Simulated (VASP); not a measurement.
# BP (R3m) in VASP: further runs

BP is run at these levels: r2SCAN; tasks: dielectric tensor.

Everything below comes from runs of VASP 6.6.1. Logs are shortened: lines on timing, memory, paths and dates and some standing lists are left out, and cuts for length are marked.

**1. The cell of the first run**

The structure is trigonal, space group R3m (No. 160). Conventional cell: a = 3.272 Å, b = 3.272 Å, c = 7.832 Å, α = 90.00°, β = 90.00°, γ = 120.00°. B (site symmetry 3m) has 4 P at 1.97 to 2.00 Å within 2.6 Å. Within 2.6 Å of P (site symmetry 3m) lie 4 B at 1.97 to 2.00 Å.

**2. Dielectric tensor, r2SCAN (epitaxial 111 strain +2.0%)**

INCAR reads:

```
PREC = Accurate
ENCUT = 520
EDIFF = 1E-8
ISMEAR = 0
SIGMA = 0.01
LREAL = False
LASPH = True
NELM = 80
ALGO = Normal
ISIF = 2
LWAVE = False
LCHARG = False
METAGGA = R2SCAN
LMIXTAU = True
LCALCEPS = True
```

KPOINTS reads:

```
Automatic mesh
0
Gamma
  8 8 8
```

POSCAR reads:

```
BP
1.0
   -0.0352077424      2.2784742399      2.2784742399
    2.2784742399     -0.0352077424      2.2784742399
    2.2784742399      2.2784742399     -0.0352077424
B P
1 1
Direct
   -0.0005382679     -0.0005382679     -0.0005382679
    0.2505382679      0.2505382679      0.2505382679
```

Potentials or basis: VASP PAW PBE potentials, release 64 (B, P).

Launch:

```sh
$ cat potpaw_PBE.64/B/POTCAR potpaw_PBE.64/P/POTCAR > POTCAR
$ mpirun -np 1 vasp_std > vasp.out
```

OUTCAR:

```text
PREC = Accurate
   ENCUT = 520
   EDIFF = 1E-8
   ISMEAR = 0
   LREAL = False
   LASPH = True
   NELM = 80
   ISIF = 2
   METAGGA = R2SCAN

 ion  position               nearest neighbor table
   1  0.999  0.999  0.999-   2 1.97   2 2.00   2 2.00   2 2.00
   2  0.251  0.251  0.251-   1 1.97   1 2.00   1 2.00   1 2.00

  LATTYP: Found a trigonal (rhomboedric) cell.
 ALAT       =     3.2224415137
 COS(alpha) =     0.4844898252

  Lattice vectors:

 A1 = (  -0.0352077424,   2.2784742399,   2.2784742399)
 A2 = (   2.2784742399,  -0.0352077424,   2.2784742399)
 A3 = (   2.2784742399,   2.2784742399,  -0.0352077424)

Analysis of symmetry for initial positions (statically):
=====================================================================
 Subroutine PRICEL returns:
 Original cell was already a primitive cell.

 Routine SETGRP: Setting up the symmetry group for a
 trigonal (rhombohedral) supercell.

 Subroutine GETGRP returns: Found  6 space group operations
 (whereof  6 operations were pure point group operations)
 out of a pool of 12 trial point group operations.

The static configuration has the point symmetry C_3v.

Analysis of symmetry for dynamics (positions and initial velocities):
=====================================================================
 Subroutine PRICEL returns:
 Original cell was already a primitive cell.

 Routine SETGRP: Setting up the symmetry group for a
 trigonal (rhombohedral) supercell.

 Subroutine GETGRP returns: Found  6 space group operations
 (whereof  6 operations were pure point group operations)
 out of a pool of 12 trial point group operations.

The dynamic configuration has the point symmetry C_3v.

 Subroutine INISYM returns: Found  6 space group operations
 (whereof  6 operations are pure point group operations),
 and found     1 'primitive' translations

----------------------------------------------------------------------------------------

                                     Primitive cell

  volume of cell :      24.2054

  direct lattice vectors                    reciprocal lattice vectors
    -0.035207742  2.278474240  2.278474240    -0.214423089  0.217788428  0.217788428
     2.278474240 -0.035207742  2.278474240     0.217788428 -0.214423089  0.217788428
     2.278474240  2.278474240 -0.035207742     0.217788428  0.217788428 -0.214423089

  length of vectors
     3.222441514  3.222441514  3.222441514     0.375287703  0.375287703  0.375287703

  position of ions in fractional coordinates (direct lattice)
     0.999461732  0.999461732  0.999461732
     0.250538268  0.250538268  0.250538268

  ion indices of the primitive-cell ions
   primitive index   ion index
                 1           1
                 2           2

----------------------------------------------------------------------------------------

 KPOINTS: Automatic mesh

Automatic generation of k-mesh.
 Grid dimensions read from file:
 generate k-points for:    8    8    8

 Generating k-lattice:

  Cartesian coordinates                     Fractional coordinates (reciprocal lattice)
    -0.026802886  0.027223554  0.027223554     0.125000000  0.000000000 -0.000000000
     0.027223554 -0.026802886  0.027223554     0.000000000  0.125000000 -0.000000000
     0.027223554  0.027223554 -0.026802886     0.000000000  0.000000000  0.125000000

  Length of vectors
     0.046910963  0.046910963  0.046910963

  Shift w.r.t. Gamma in fractional coordinates (k-lattice)
     0.000000000  0.000000000  0.000000000

 Subroutine IBZKPT returns following result:
 ===========================================

 Found     65 irreducible k-points:

 Following reciprocal coordinates:
            Coordinates               Weight
  0.000000  0.000000  0.000000      1.000000
  0.125000 -0.000000 -0.000000      6.000000
  0.250000 -0.000000 -0.000000      6.000000
  0.375000 -0.000000 -0.000000      6.000000
  0.500000 -0.000000 -0.000000      3.000000
  0.125000  0.125000 -0.000000      6.000000
[... 16 lines left out ...]
  0.250000  0.125000  0.125000      6.000000
  0.375000  0.125000  0.125000      6.000000
 [... further k-points ...]
   k-points           NKPTS =     65   k-points in BZ     NKDIM =     65   number of bands    NBANDS=      8
   number of dos      NEDOS =    301   number of ions     NIONS =      2
   total plane-waves  NPLWV =  13824
   dimension x,y,z NGX =    24 NGY =   24 NGZ =   24
   dimension x,y,z NGXF=    48 NGYF=   48 NGZF=   48
   ions per type =               1   1
   NGX,Y,Z   is equivalent  to a cutoff of  12.38, 12.38, 12.38 a.u.
   NGXF,Y,Z  is equivalent  to a cutoff of  24.76, 24.76, 24.76 a.u.
 SYSTEM =  unknown system
   PREC   = accura    normal or accurate (medium, high low for compatibility)
   ISTART =      0    job   : 0-new  1-cont  2-samecut
   ICHARG =      2    charge: 1-file 2-atom 10-const
   ISPIN  =      1    spin polarized calculation?
   LNONCOLLINEAR =      F non collinear calculations
   LSORBIT =      F    spin-orbit coupling
   LASPH  =      T    aspherical Exc in radial PAW
   ENCUT  =  520.0 eV  38.22 Ry    6.18 a.u.   5.99  5.99  5.99*2*pi/ulx,y,z
   NELM   =     80;   NELMIN=  2; NELMDL= -5     # of ELM steps
   EDIFF  = 0.1E-07   stopping-criterion for ELM
   LREAL  =      F    real-space projection
   EDIFFG = 0.1E-06   stopping-criterion for IOM
   NSW    =      0    number of steps for IOM
   IBRION =     -1    ionic relax: 0-MD 1-quasi-New 2-CG
   NFREE  =      0    steps in history (QN), initial steepest desc. (CG)
   ISIF   =      2    stress and relaxation
   ISYM   =      2    0-nonsym 1-usesym 2-fastsym
   POTIM  = 0.5000    time-step for ionic-motion
   TEBEG  =    0.0;   TEEND  =   0.0 temperature during run
   PSTRESS=    0.0 pullay stress
   NELECT =       8.0000    total number of electrons
   NUPDOWN=      -1.0000    fix difference up-down
   EMIN   =  10.00;   EMAX   =-10.00  energy-range for DOS
   EFERMI =   0.00;   METHOD = LEGACY
   ISMEAR =     0;   SIGMA  =   0.01  broadening in eV -4-tet -1-fermi 0-gaus
   EFERMI_NEDOS =   21; number of points for ismear=-14 and -15
   IALGO  =     38    algorithm
   IMIX   =      4    mixing-type and parameters
     AMIX     =   0.40;   BMIX     =  1.00
     AMIX_MAG =   1.60;   BMIX_MAG =  1.00
  volume/ion in A,a.u.               =      12.10        81.67
  Fermi-wavevector in a.u.,A,eV,Ry     =   1.131880  2.138944 17.431145  1.281153
  Thomas-Fermi vector in A             =   2.268580
   LORBIT       =      0    0 simple, 1 ext, 2 COOP (PROOUT), +10 PAW based schemes
   METAGGA = R2SCAN    functional components
   LHFCALC =     F    Hartree Fock is set to
   AEXX    =    0.0000 exact exchange contribution
   IVDW    =     0    specifies the selected vdW correction
   LEPSILON=     F    determine dielectric tensor
   LRPA    =     F    only Hartree local field effects (RPA)
   LRPA       =     F
 non-spin polarized calculation
 Gauss-broadening in eV      SIGMA  =   0.01
  energy-cutoff  :      520.00
  volume of cell :       24.21
 maximum number of plane-waves:       660
   NGX = 11   NGY = 11   NGZ = 11

 Total electronic dipole moment: p[elc]=(     0.00006     0.00006     0.00006 ) |e| Angst

 number of electron       7.9999999 magnetization

 Free energy of the ion-electron system (eV)
  ---------------------------------------------------
  ext. energy  EPLUGINS =         0.00000000
  ---------------------------------------------------
  free energy    TOTEN  =       -17.28172368 eV

  energy without entropy =      -17.28172368  energy(sigma->0) =      -17.28172368

 E-fermi :   7.1168     XC(G=0): -11.3409

 val. band max:        7.0775112342   @ k =   0.0000   0.0000   0.0000
 cond. band min:   10000.0000000000   @ k =   0.0000   0.0000   0.0000
 fundamental gap:   9992.9224887658
 Fermi energy:         7.1167791472

 k-point     1 :       0.0000    0.0000    0.0000
  band No.  band energies     occupation
      1      -8.9638      2.00000
      2       6.9193      2.00000
      3       6.9196      2.00000
      4       7.0775      2.00000
      5   10000.0000      0.00000
      6   10000.0000      0.00000
      7   10000.0000      0.00000
      8   10000.0000      0.00000

 k-point     2 :       0.1250   -0.0000   -0.0000
  band No.  band energies     occupation
      1      -8.6806      2.00000
      2       4.9932      2.00000
      3       6.5000      2.00000
      4       6.6261      2.00000
      5   10000.0000      0.00000
      6   10000.0000      0.00000
      7   10000.0000      0.00000
      8   10000.0000      0.00000

 k-point     3 :       0.2500   -0.0000   -0.0000
  band No.  band energies     occupation
      1      -7.8518      2.00000
      2       1.9251      2.00000
      3       5.8201      2.00000
      4       5.9123      2.00000
      5   10000.0000      0.00000
      6   10000.0000      0.00000
      7   10000.0000      0.00000
      8   10000.0000      0.00000

 k-point     4 :       0.3750   -0.0000   -0.0000
  band No.  band energies     occupation
      1      -6.5957      2.00000
      2      -0.8320      2.00000
      3       5.3483      2.00000
      4       5.4088      2.00000
      5   10000.0000      0.00000
      6   10000.0000      0.00000
      7   10000.0000      0.00000
      8   10000.0000      0.00000

 k-point     5 :       0.5000   -0.0000   -0.0000
  band No.  band energies     occupation
      1      -5.6722      2.00000
      2      -2.2729      2.00000
      3       5.1869      2.00000
      4       5.2346      2.00000
      5   10000.0000      0.00000
      6   10000.0000      0.00000
      7   10000.0000      0.00000
      8   10000.0000      0.00000
[... 177 lines left out ...]
 k-point    22 :       0.1250    0.1250    0.1250
  band No.  band energies     occupation
      1      -8.6659      2.00000
      2       5.2545      2.00000
      3       6.4419      2.00000
      4       6.4421      2.00000
      5   10000.0000      0.00000
      6   10000.0000      0.00000
      7   10000.0000      0.00000
      8   10000.0000      0.00000

 k-point    23 :       0.2500    0.1250    0.1250
  band No.  band energies     occupation
      1      -8.1896      2.00000
      2       3.7982      2.00000
      3       4.7331      2.00000
      4       6.4635      2.00000
      5   10000.0000      0.00000
      6   10000.0000      0.00000
      7   10000.0000      0.00000
      8   10000.0000      0.00000

 k-point    24 :       0.3750    0.1250    0.1250
  band No.  band energies     occupation
      1      -7.1935      2.00000
      2       1.0330      2.00000
      3       3.9738      2.00000
      4       5.7788      2.00000
      5   10000.0000      0.00000
      6   10000.0000      0.00000
      7   10000.0000      0.00000
      8   10000.0000      0.00000

 [... further k-points ...]

------------------------ aborting loop because EDIFF is reached ----------------------------------------

            Ionic dipole moment: p[ion]=(     5.65704     5.65704     5.65704 ) |e| Angst

 Total electronic dipole moment: p[elc]=(    -0.00006    -0.00006     0.01032 ) |e| Angst

 MACROSCOPIC STATIC DIELECTRIC TENSOR (including local field effects)
 ------------------------------------------------------
           8.670871    -0.088074    -0.088074
          -0.088074     8.670871    -0.088074
          -0.088074    -0.088074     8.670871
 ------------------------------------------------------

 PIEZOELECTRIC TENSOR (including local field effects) (e Angst)
          XX          YY          ZZ          XY          YZ          ZX
  --------------------------------------------------------------------------------
  x     0.03014     0.01795     0.01795     0.02310     0.00796     0.02310
  y     0.01795     0.03014     0.01795     0.02310     0.02310     0.00796
  z     0.01795     0.01795     0.03014     0.00796     0.02310     0.02310

 PIEZOELECTRIC TENSOR (including local field effects) (C/m^2)
          XX          YY          ZZ          XY          YZ          ZX
  --------------------------------------------------------------------------------
  x     0.01995     0.01188     0.01188     0.01529     0.00527     0.01529
  y     0.01188     0.01995     0.01188     0.01529     0.01529     0.00527
  z     0.01188     0.01188     0.01995     0.00527     0.01529     0.01529

 BORN EFFECTIVE CHARGES (including local field effects) (in |e|, cummulative output)
 ---------------------------------------------------------------------------------
 ion    1
    1    -0.32032    -0.01672    -0.01672
    2    -0.01672    -0.32032    -0.01672
    3    -0.01672    -0.01672    -0.32032
 ion    2
    1     0.32032     0.01672     0.01672
    2     0.01672     0.32032     0.01672
    3     0.01672     0.01672     0.32032

  FORCE on cell =-STRESS in cart. coord.  units (eV):
  Direction    XX          YY          ZZ          XY          YZ          ZX
  --------------------------------------------------------------------------------------
  -------------------------------------------------------------------------------------
  Total       -0.9281387     -0.9281387     -0.9281387      0.4276726      0.4276726      0.4276726
  in kB      -61.4342389    -61.4342389    -61.4342389     28.3079890     28.3079890     28.3079890
  external PRESSURE =     -61.4342389 kB  Pullay stress =       0.0000000 kB

 VOLUME and BASIS-vectors are now :
 -----------------------------------------------------------------------------
  energy-cutoff  :      520.00
  volume of cell :       24.21
      direct lattice vectors                 reciprocal lattice vectors
    -0.035207742  2.278474240  2.278474240    -0.214423089  0.217788428  0.217788428
     2.278474240 -0.035207742  2.278474240     0.217788428 -0.214423089  0.217788428
     2.278474240  2.278474240 -0.035207742     0.217788428  0.217788428 -0.214423089

 POSITION                                       TOTAL-FORCE (eV/Angst)
 -----------------------------------------------------------------------------------
      4.51931      4.51931      4.51931         0.001472      0.001472      0.001472
      1.13287      1.13287      1.13287        -0.001472     -0.001472     -0.001472
 -----------------------------------------------------------------------------------
    total drift:                               -0.000060     -0.000060     -0.000060

  FREE ENERGIE OF THE ION-ELECTRON SYSTEM (eV)
  ---------------------------------------------------
  free  energy   TOTEN  =       -17.2817236807 eV

  energy  without entropy=      -17.2817236807  energy(sigma->0) =      -17.28172368
```

It took 20 min on 1 thread of Oxide Virtual Turin-like, shared host; peak memory 0.22 GiB.

Results:

```
Band gap on the k mesh                  : 1.40 eV (least direct gap 3.35 eV)
Electronic dielectric tensor (diagonal) : 8.67
Born charges (mean of the diagonal)     : B -0.32; P +0.32 e
```

Electronic dielectric tensor:
```
 8.67 -0.09 -0.09
-0.09  8.67 -0.09
-0.09 -0.09  8.67
```

Born effective charge tensors (e):
atom 1, B
```
-0.32 -0.02 -0.02
-0.02 -0.32 -0.02
-0.02 -0.02 -0.32
```
atom 2, P
```
0.32 0.02 0.02
0.02 0.32 0.02
0.02 0.02 0.32
```

Dipole moments of the cell (e·Å, modulo the quantum; the electronic one includes what the last applied field induces): ionic 5.657, 5.657, 5.657; electronic 0.000, 0.000, 0.010

Caveat: the cell differs from its parent crystal (epitaxial 111 strain +2.0%); the PAW data sets were made with another functional, which shifts forces and pressure a little. A k mesh can miss the band edges.

[end of part 1 of 2]

Where the log of VASP gives a gap of about 10000 eV, its empty bands hold a placeholder energy. The results here don't use that gap.

A closer look at the VASP input:

The output of one of the VASP runs behind these results (BP, r2SCAN, 8×8×8 mesh) holds a warning:

```
One or more components of EFIELD_PEAD are too large for comfort. In
all probability, you are too near to the onset of Zener tunneling.
Possible SOLUTIONS:
) Choose a smaller electric field.
) Use a less dense grid of k-points.
```

The finite field is too strong for this gap and k mesh. Near the onset of Zener tunnelling the polarised state is no longer stable, and the response needn't be linear. A weaker field also needs a tight EDIFF, as the signal shrinks with it.

The run was repeated with this line in the INCAR, and nothing else changed:

```
EFIELD_PEAD = 0.002 0.002 0.002
```

The warning no longer appears.

|  | first run | second run |
| --- | --- | --- |
| electronic dielectric constant, mean of the diagonal | 8.67 | 8.66 |
| largest Born charge in size, mean of the diagonal (e) | 0.32 | 0.31 |

Here the values hardly move, which could only be known by checking.

Both runs used VASP 6.6.1, the later one in a build with local bug fixes. The second took 7.2 min on one core of an Intel Xeon 6975P-C, on a shared host.
